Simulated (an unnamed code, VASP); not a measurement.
# C (Diamond): VASP beside the unnamed code

One calculation is typed for both programs; each brings its own data sets. How far apart do they land? The cell is taken from a series of runs on this material, whose earlier steps may have relaxed, scaled, displaced or heated it; both programs get it as it stands.

Method: plane waves, with VASP 6.6.1 beside it; G0W0 gap at PBE0 form with 5 % exact exchange, in the unnamed code.

### Step 1. The starting structure

Symmetry: Fd-3m, No. 227, cubic system. Conventional cell: a = 3.567 Å, b = 3.567 Å, c = 3.567 Å, α = 90.00°, β = 90.00°, γ = 90.00°. C has 4 C at 1.54 Å nearest.

### Step 2. VASP: G0W0 gap, PBE0 form with 5 % exact exchange

Quasiparticle shifts depend on high empty states and on the cores, so they are the hardest test of two PAW sets.

Lines of VASP's logs that name or quote its potential files are left out.

The run reads the wave functions of an earlier VASP run, which isn't shown here.

File INCAR:

```
SYSTEM = C
PREC = Accurate
ENCUT = 440
ISMEAR = 0
SIGMA = 0.01
LREAL = .FALSE.
LHFCALC = .TRUE.
AEXX = 0.25
GGA = PE
LASPH = .TRUE.
NBANDS = 56
PRECFOCK = Fast
ALGO = EVGW0
NELMGW = 1
ENCUTGW = 150
NOMEGA = 64
NBANDSGW = 16
LWAVE = .FALSE.
LCHARG = .FALSE.
```

File POSCAR:

```
C
1.0
    0.0000000000      1.7833700000      1.7833700000
    1.7833700000      0.0000000000      1.7833700000
    1.7833700000      1.7833700000      0.0000000000
C
2
Direct
    0.0000000000      0.0000000000      0.0000000000
    0.2500000000      0.2500000000      0.2500000000
```

File KPOINTS:

```
Automatic mesh
0
Gamma
10 10 10
0 0 0
```

The projector-augmented-wave data sets are C_GW (PBE family, release 64).

Run with:

```bash
$ mpirun -np 8 vasp_std
```

Numbers of over 12 decimals in the logs are rounded to 6 here.

Log:

```text
[banner, memory and clock lines left out]
running    8 mpi-ranks, on    1 nodes
 distrk:  each k-point on    8 cores,    1 groups
 distr:  one band on    1 cores,    8 groups

 POSCAR found type information on POSCAR C
 POSCAR found :  1 types and       2 ions
|                                                                             |
|           W    W    AA    RRRRR   N    N  II  N    N   GGGG   !!!           |
|           W    W   A  A   R    R  NN   N  II  NN   N  G    G  !!!           |
|           W    W  A    A  R    R  N N  N  II  N N  N  G       !!!           |
|           W WW W  AAAAAA  RRRRR   N  N N  II  N  N N  G  GGG   !            |
|           WW  WW  A    A  R   R   N   NN  II  N   NN  G    G                |
|           W    W  A    A  R    R  N    N  II  N    N   GGGG   !!!           |
|                                                                             |
|     For optimal performance we recommend to set                             |
|       NCORE = 2 up to number-of-cores-per-socket                            |
|     NCORE specifies how many cores store one orbital (NPAR=cpu/NCORE).      |
|     This setting can greatly improve the performance of VASP for DFT.       |
|     The default, NCORE=1 might be grossly inefficient on modern             |
|     multi-core architectures or massively parallel machines. Do your [...]  |
|     Unfortunately you need to use the default for GW and RPA                |
|     calculations (for HF NCORE is supported but not extensively tested      |
|     yet).                                                                   |
|                                                                             |

|                                                                             |
|           W    W    AA    RRRRR   N    N  II  N    N   GGGG   !!!           |
|           W    W   A  A   R    R  NN   N  II  NN   N  G    G  !!!           |
|           W    W  A    A  R    R  N N  N  II  N N  N  G       !!!           |
|           W WW W  AAAAAA  RRRRR   N  N N  II  N  N N  G  GGG   !            |
|           WW  WW  A    A  R   R   N   NN  II  N   NN  G    G                |
|           W    W  A    A  R    R  N    N  II  N    N   GGGG   !!!           |
|                                                                             |
|     The default for ENCUTGWSOFT is different in this version of VASP.       |
|     please manually set ENCUTGWSOFT =150 in the INCAR file.                 |
|                                                                             |

 LDA part: xc-table for (Slater+PW92), standard interpolation
 found WAVECAR, reading the header
 POSCAR, INCAR and KPOINTS ok, starting setup
 FFT: planning ... GRIDC
 FFT: planning ... GRID_SOFT
 FFT: planning ... GRID
 reading WAVECAR
 the WAVECAR file was read successfully
 initial charge from wavefunction

 The Fermi energy was updated, please check that it is located mid-gap
 values below the HOMO (VB) or above the LUMO (CB) will cause erroneous energies
 E-fermi :  11.8047

 calculate exact exchange contribution
 the WAVEDER file was read successfully
energies w=
    0.000    0.000    0.923    0.000    1.843    0.000    2.760    0.000
    3.670    0.000    4.572    0.000    5.466    0.000    6.349    0.000
    7.221    0.000    8.081    0.000    8.930    0.000    9.766    0.000
   10.592    0.000   11.406    0.000   12.209    0.000   13.004    0.000
   13.790    0.000   14.569    0.000   15.343    0.000   16.112    0.000
   16.878    0.000   17.643    0.000   18.408    0.000   19.175    0.000
   19.947    0.000   20.725    0.000   21.511    0.000   22.308    0.000
   23.117    0.000   23.942    0.000   24.786    0.000   25.651    0.000
   26.542    0.000   27.461    0.000   28.413    0.000   29.403    0.000
   30.436    0.000   31.518    0.000   32.657    0.000   33.859    0.000
   35.135    0.000   36.494    0.000   37.950    0.000   39.516    0.000
   41.212    0.000   43.056    0.000   45.077    0.000   47.304    0.000
   49.775    0.000   52.540    0.000   55.659    0.000   59.208    0.000
   63.291    0.000   68.042    0.000   73.644    0.000   80.351    0.000
   88.527    0.000   98.714    0.000  111.748    0.000  129.004    0.000
  152.897    0.000  188.108    0.000  245.052    0.000  352.537    0.000
 responsefunction array rank=      64
 LDA part: xc-table for (Slater+PW92), standard interpolation

 allocating   8 responsefunctions rank=    64
[...]
performed       2364000 updates of chi_q(r,r)
 total number of BLAS operations         59.18 Gflops
NQ=   4    0.3000    0.0000    0.0000,
|.........|.........|.........|.........|.........|.........|.........|.........
 performed       3296000 updates of chi_q(r,r)
 total number of BLAS operations         74.96 Gflops
NQ=   5    0.4000    0.0000    0.0000,
|.........|.........|.........|.........|.........|.........|.........|.........
 performed       4228000 updates of chi_q(r,r)
 total number of BLAS operations         90.73 Gflops
NQ=   6    0.5000    0.0000    0.0000,
|.........|.........|.........|.........|.........|.........|.........|.........
 performed       4973000 updates of chi_q(r,r)
[...]
|.........|.........|.........|.........|.........|.........|.........|.........
 performed      24458000 updates of chi_q(r,r)
 total number of BLAS operations        483.63 Gflops
NQ=  20   -0.4000    0.2000    0.0000,
|.........|.........|.........|.........|.........|.........|.........|.........
 performed      26099000 updates of chi_q(r,r)
 total number of BLAS operations        510.23 Gflops
NQ=  21   -0.3000    0.2000    0.0000,
|.........|.........|.........|.........|.........|.........|.........|.........
 performed      27740000 updates of chi_q(r,r)
 total number of BLAS operations        539.24 Gflops
NQ=  22   -0.2000    0.2000    0.0000,
|.........|.........|.........|.........|.........|.........|.........|.........
 performed      29023000 updates of chi_q(r,r)
 total number of BLAS operations        561.92 Gflops
NQ=  23    0.3000    0.3000    0.0000,
|.........|.........|.........|.........|.........|.........|.........|.........
 performed      29919000 updates of chi_q(r,r)
 total number of BLAS operations        581.31 Gflops
NQ=  24    0.4000    0.3000    0.0000,
|.........|.........|.........|.........|.........|.........|.........|.........
 performed      31560000 updates of chi_q(r,r)
 total number of BLAS operations        611.57 Gflops
NQ=  25    0.5000    0.3000    0.0000,
|.........|.........|.........|.........|.........|.........|.........|.........
 performed      33201000 updates of chi_q(r,r)
 total number of BLAS operations        639.36 Gflops
NQ=  26   -0.4000    0.3000    0.0000,
|.........|.........|.........|.........|.........|.........|.........|.........
 performed      34842000 updates of chi_q(r,r)
 total number of BLAS operations        672.19 Gflops
NQ=  27   -0.3000    0.3000    0.0000,
|.........|.........|.........|.........|.........|.........|.........|.........
 performed      36125000 updates of chi_q(r,r)
 total number of BLAS operations        693.92 Gflops
NQ=  28    0.4000    0.4000    0.0000,
|.........|.........|.........|.........|.........|.........|.........|.........
 performed      37021000 updates of chi_q(r,r)
 total number of BLAS operations        707.80 Gflops
NQ=  29    0.5000    0.4000    0.0000,
|.........|.........|.........|.........|.........|.........|.........|.........
 performed      38662000 updates of chi_q(r,r)
 total number of BLAS operations        730.97 Gflops
NQ=  30   -0.4000    0.4000    0.0000,
|.........|.........|.........|.........|.........|.........|.........|.........
 performed      39945000 updates of chi_q(r,r)
 total number of BLAS operations        754.62 Gflops
NQ=  31    0.5000    0.5000    0.0000,
|.........|.........|.........|.........|.........|.........|.........|.........
 performed      40610000 updates of chi_q(r,r)
 total number of BLAS operations        763.13 Gflops
NQ=  32    0.3000    0.2000    0.1000,
|.........|.........|.........|.........|.........|.........|.........|.........
 performed      42445000 updates of chi_q(r,r)
 total number of BLAS operations        798.39 Gflops
NQ=  33    0.4000    0.2000    0.1000,
|.........|.........|.........|.........|.........|.........|.........|.........
 performed      44653000 updates of chi_q(r,r)
 total number of BLAS operations        840.80 Gflops
NQ=  34    0.5000    0.2000    0.1000,
|.........|.........|.........|.........|.........|.........|.........|.........
 performed      46861000 updates of chi_q(r,r)
 total number of BLAS operations        881.49 Gflops
NQ=  35   -0.4000    0.2000    0.1000,
|.........|.........|.........|.........|.........|.........|.........|.........
 performed      48581000 updates of chi_q(r,r)
 total number of BLAS operations        908.14 Gflops
NQ=  36    0.4000    0.3000    0.1000,
|.........|.........|.........|.........|.........|.........|.........|.........
 performed      50416000 updates of chi_q(r,r)
 total number of BLAS operations        941.97 Gflops
NQ=  37    0.5000    0.3000    0.1000,
|.........|.........|.........|.........|.........|.........|.........|.........
 performed      52624000 updates of chi_q(r,r)
 total number of BLAS operations        980.99 Gflops
NQ=  38   -0.4000    0.3000    0.1000,
|.........|.........|.........|.........|.........|.........|.........|.........
 performed      54832000 updates of chi_q(r,r)
 total number of BLAS operations       1016.76 Gflops
NQ=  39   -0.3000    0.3000    0.1000,
|.........|.........|.........|.........|.........|.........|.........|.........
 performed      57040000 updates of chi_q(r,r)
 total number of BLAS operations       1052.53 Gflops
NQ=  40   -0.2000    0.3000    0.1000,
|.........|.........|.........|.........|.........|.........|.........|.........
 performed      58760000 updates of chi_q(r,r)
 total number of BLAS operations       1081.66 Gflops
NQ=  41    0.5000    0.4000    0.1000,
|.........|.........|.........|.........|.........|.........|.........|.........
 performed      60595000 updates of chi_q(r,r)
 total number of BLAS operations       1112.72 Gflops
NQ=  42   -0.4000    0.4000    0.1000,
|.........|.........|.........|.........|.........|.........|.........|.........
 performed      62803000 updates of chi_q(r,r)
 total number of BLAS operations       1151.74 Gflops
NQ=  43   -0.3000    0.4000    0.1000,
|.........|.........|.........|.........|.........|.........|.........|.........
 performed      64523000 updates of chi_q(r,r)
 total number of BLAS operations       1184.79 Gflops
NQ=  44   -0.4000    0.5000    0.1000,
|.........|.........|.........|.........|.........|.........|.........|.........
 performed      65809000 updates of chi_q(r,r)
 total number of BLAS operations       1202.95 Gflops
NQ=  45   -0.4000    0.4000    0.2000,
|.........|.........|.........|.........|.........|.........|.........|.........
 performed      67644000 updates of chi_q(r,r)
 total number of BLAS operations       1238.20 Gflops
NQ=  46   -0.3000    0.4000    0.2000,
|.........|.........|.........|.........|.........|.........|.........|.........
 performed      69364000 updates of chi_q(r,r)
 total number of BLAS operations       1267.33 Gflops
NQ=  47   -0.3000    0.5000    0.2000,
|.........|.........|.........|.........|.........|.........|.........|.........
 performed      70650000 updates of chi_q(r,r)
 total number of BLAS operations       1289.11 Gflops
 resolving degeneracies of screened two electron integrals

 calculate QP shifts <psi_nk| G(iteration)W_0 |psi_nk>: iteration 1
 entering main loop
```

OUTCAR, selected parts (step 2):

```text
ion  position               nearest neighbor table
   1  0.000  0.000  0.000-   2 1.54   2 1.54   2 1.54   2 1.54
   2  0.250  0.250  0.250-   1 1.54   1 1.54   1 1.54   1 1.54

  LATTYP: Found a face centered cubic cell.
 ALAT       =     3.5667400000

 Subroutine GETGRP returns: Found 48 space group operations
 (whereof 24 operations were pure point group operations)

The static configuration has the point symmetry T_d .
 The point group associated with its full space group is O_h .

 Found     47 irreducible k-points:

   k-points           NKPTS =     47   k-points in BZ     NKDIM =   1000   number of bands    NBANDS=     56

   dimension x,y,z NGX =    18 NGY =   18 NGZ =   18
   dimension x,y,z NGXF=    36 NGYF=   36 NGZF=   36

   ENCUT  =  440.0 eV  32.34 Ry    5.69 a.u.   4.31  4.31  4.31*2*pi/ulx,y,z

   NELECT =       8.0000    total number of electrons

  energy-cutoff  :      440.00
  volume of cell :       11.34
      direct lattice vectors                 reciprocal lattice vectors
     0.000000000  1.783370000  1.783370000    -0.280368067  0.280368067  0.280368067
     1.783370000  0.000000000  1.783370000     0.280368067 -0.280368067  0.280368067
     1.783370000  1.783370000  0.000000000     0.280368067  0.280368067 -0.280368067

 k-points in reciprocal lattice and weights: Automatic mesh
   0.00000000  0.00000000  0.00000000       0.001
   0.10000000  0.00000000  0.00000000       0.008
   0.20000000  0.00000000  0.00000000       0.008
   0.30000000  0.00000000  0.00000000       0.008
   0.40000000  0.00000000  0.00000000       0.008
   0.50000000  0.00000000  0.00000000       0.004
   0.10000000  0.10000000  0.00000000       0.006
   0.20000000  0.10000000  0.00000000       0.024
   0.30000000  0.10000000  0.00000000       0.024
[...]
-0.30000000  0.40000000  0.20000000       0.024
  -0.30000000  0.50000000  0.20000000       0.012

 E-fermi :  11.8047

 QP shifts <psi_nk| G(iteration)W_0 |psi_nk>: iteration 1
 for sc-GW calculations column KS-energies equals QP-energies in previous step
 and V_xc(KS)=  KS-energies - (<T + V_ion + V_H > + <T+V_H+V_ion>^1  + <V_x>^1)
 k-point   1 :       0.0000    0.0000    0.0000
  band No.  KS-energies  QP-energies   sigma(KS)   V_xc(KS)     V^pw_x(r,r')   Z            occupation Imag(sigma)
      1     -14.8163     -14.3634     -17.2925     -17.8730     -25.4463       0.7800       2.0000       1.1550
      2       8.7704       8.9244     -17.5248     -17.7056     -19.1876       0.8520       2.0000       0.0441
      3       8.7704       8.9244     -17.5248     -17.7056     -19.1876       0.8520       2.0000       0.0441
      4       8.7704       8.9244     -17.5248     -17.7056     -19.1876       0.8520       2.0000       0.0441
      5      16.4771      16.8118     -13.8842     -14.2783      -9.2808       0.8494       0.0000      -0.0672
      6      16.4771      16.8118     -13.8842     -14.2783      -9.2808       0.8494       0.0000      -0.0672
      7      16.4771      16.8118     -13.8842     -14.2783      -9.2808       0.8494       0.0000      -0.0672
      8      24.7942      24.7949     -14.5019     -14.5027      -7.7104       0.8047       0.0000      -0.1445
    ...

 k-point   2 :       0.1000    0.0000    0.0000
  band No.  KS-energies  QP-energies   sigma(KS)   V_xc(KS)     V^pw_x(r,r')   Z            occupation Imag(sigma)
      1     -14.5171     -14.0639     -17.2873     -17.8691     -25.3768       0.7791       2.0000       1.1211
      2       6.9593       7.0890     -17.3175     -17.4707     -19.3439       0.8467       2.0000       0.0515
      3       8.2951       8.4489     -17.4531     -17.6339     -19.2058       0.8510       2.0000       0.0458
      4       8.2951       8.4489     -17.4531     -17.6339     -19.2058       0.8510       2.0000       0.0458
      5      17.1124      17.4447     -13.9469     -14.3390      -9.2020       0.8474       0.0000      -0.0703
      6      17.1124      17.4447     -13.9469     -14.3390      -9.2020       0.8474       0.0000      -0.0703
      7      17.4553      17.7504     -14.0441     -14.3923      -9.2938       0.8473       0.0000      -0.0711
      8      25.0559      25.0683     -14.3868     -14.4022      -7.5434       0.8030       0.0000      -0.1480
    ...

 k-point   3 :       0.2000    0.0000    0.0000
  band No.  KS-energies  QP-energies   sigma(KS)   V_xc(KS)     V^pw_x(r,r')   Z            occupation Imag(sigma)
      1     -13.6242     -13.1754     -17.2831     -17.8607     -25.1722       0.7770       2.0000       1.0181
      2       3.4109       3.4999     -17.2192     -17.3261     -20.1696       0.8327       2.0000       0.0759
      3       7.3330       7.4826     -17.4006     -17.5771     -19.3929       0.8478       2.0000       0.0504
      4       7.3330       7.4826     -17.4006     -17.5771     -19.3929       0.8478       2.0000       0.0504
      5      18.3507      18.6768     -13.9272     -14.3135      -8.8641       0.8442       0.0000      -0.0779
      6      18.3507      18.6768     -13.9272     -14.3135      -8.8641       0.8442       0.0000      -0.0779
      7      18.7296      18.9370     -14.0708     -14.3167      -9.0006       0.8436       0.0000      -0.0794
      8      25.7711      25.8042     -13.9601     -14.0014      -6.9822       0.8028       0.0000      -0.1596
    ...

 k-point   4 :       0.3000    0.0000    0.0000
  band No.  KS-energies  QP-energies   sigma(KS)   V_xc(KS)     V^pw_x(r,r')   Z            occupation Imag(sigma)
      1     -12.1598     -11.7313     -17.3088     -17.8614     -24.8509       0.7753       2.0000       0.8510
      2      -0.3541      -0.2615     -17.1725     -17.2863     -21.1598       0.8135       2.0000       0.1178
      3       6.4550       6.5962     -17.4206     -17.5877     -19.6623       0.8449       2.0000       0.0553
      4       6.4550       6.5962     -17.4206     -17.5877     -19.6623       0.8449       2.0000       0.0553
      5      19.2364      19.5417     -13.7050     -14.0671      -8.4228       0.8429       0.0000      -0.0834
      6      19.2364      19.5417     -13.7050     -14.0671      -8.4228       0.8429       0.0000      -0.0834
      7      19.4444      19.5674     -14.0816     -14.2278      -8.8005       0.8419       0.0000      -0.0851
      8      26.5990      26.6158     -13.1478     -13.1687      -6.0662       0.8047       0.0000      -0.1732
    ...

[... 4 further parts left out ...]
```

### Correction: the share of exact exchange, and the frequency grid

The two programs did not start from the same functional. The comparison was meant to have 5 % exact exchange, as the headings say and as the unnamed code was given, but the INCAR of VASP's run of step 2 has AEXX = 0.25. That is a valid input, so VASP had no reason to object, and the first comparison says nothing about the programs. The ground state, the empty bands and the GW step all have to be run again with the right share.

The frequency grid is coarse too. The input set NOMEGA = 64 and nothing else about the grid, which reaches 353 eV with a spacing of 0.83 eV near 10 eV. A coarse grid also brings a wide broadening, because the default CSHIFT goes as OMEGAMAX/NOMEGA, and that shifts the quasiparticle levels.

The cure is more frequencies, with the end of the grid's dense part (OMEGAMAX) set by hand. CSHIFT is fixed as well, or the broadening would change with every grid. After a fresh ground state and empty bands, the GW step runs with these changes:

```diff
-AEXX = 0.25
+AEXX = 0.05
-NOMEGA = 64
+NOMEGA = 384
+MAXMEM = 1400
+OMEGAMAX = 30
+CSHIFT = 0.2
```

MAXMEM only caps each rank's memory. One finer run alone wouldn't show convergence, so it is part of a series:

| run | NOMEGA | OMEGAMAX (eV) | CSHIFT (eV) | spacing near 10 eV (eV) | gap (eV) |
| --- | --- | --- | --- | --- | --- |
| first run | 64 | default | default | 0.83 | 5.934 |
| with AEXX mended | 64 | default | default | 0.83 | 5.491 |
| test | 192 | 30 | 0.4 | 0.31 | 5.490 |
| test | 192 | 30 | 0.2 | 0.31 | 5.485 |
| rerun | 384 | 30 | 0.2 | 0.15 | 5.485 |

Doubling the grid from 192 to 384 points moves the gap by under 1 meV. Halving the broadening from 0.4 to 0.2 eV moves it by 5 meV. That leaves about 0.02 eV of doubt from the frequency integration. The first run was on 8 MPI ranks of AMD EPYC 9R45 (Zen 5), shared host. The new runs used another build of VASP 6.6.1, on 14 MPI ranks of AMD EPYC (Zen 4) in a virtual machine, shared host.

The quasiparticle gap on this mesh is 5.48 eV, not 5.93 eV: the first set-up put it 0.45 eV (8 %) too high. The smallest direct gap goes from 7.89 to 7.39 eV. The reruns keep the bands, response cutoff and k mesh of the first, so they say nothing about convergence in those.

[end of part 1 of 2]

[Lines on the potential files, build, host, timing and source positions are cut from VASP's logs without a mark.]

[Logs are printed without paths, hosts, clocks, repeated set-up lines and the standing remarks that a program may print on its own settings, such as how far it seeks lower states.]

[Hosts, paths, dates, database ids (printed as entryN), source tags and the programs' standing remarks are cut or masked in the printed files.]
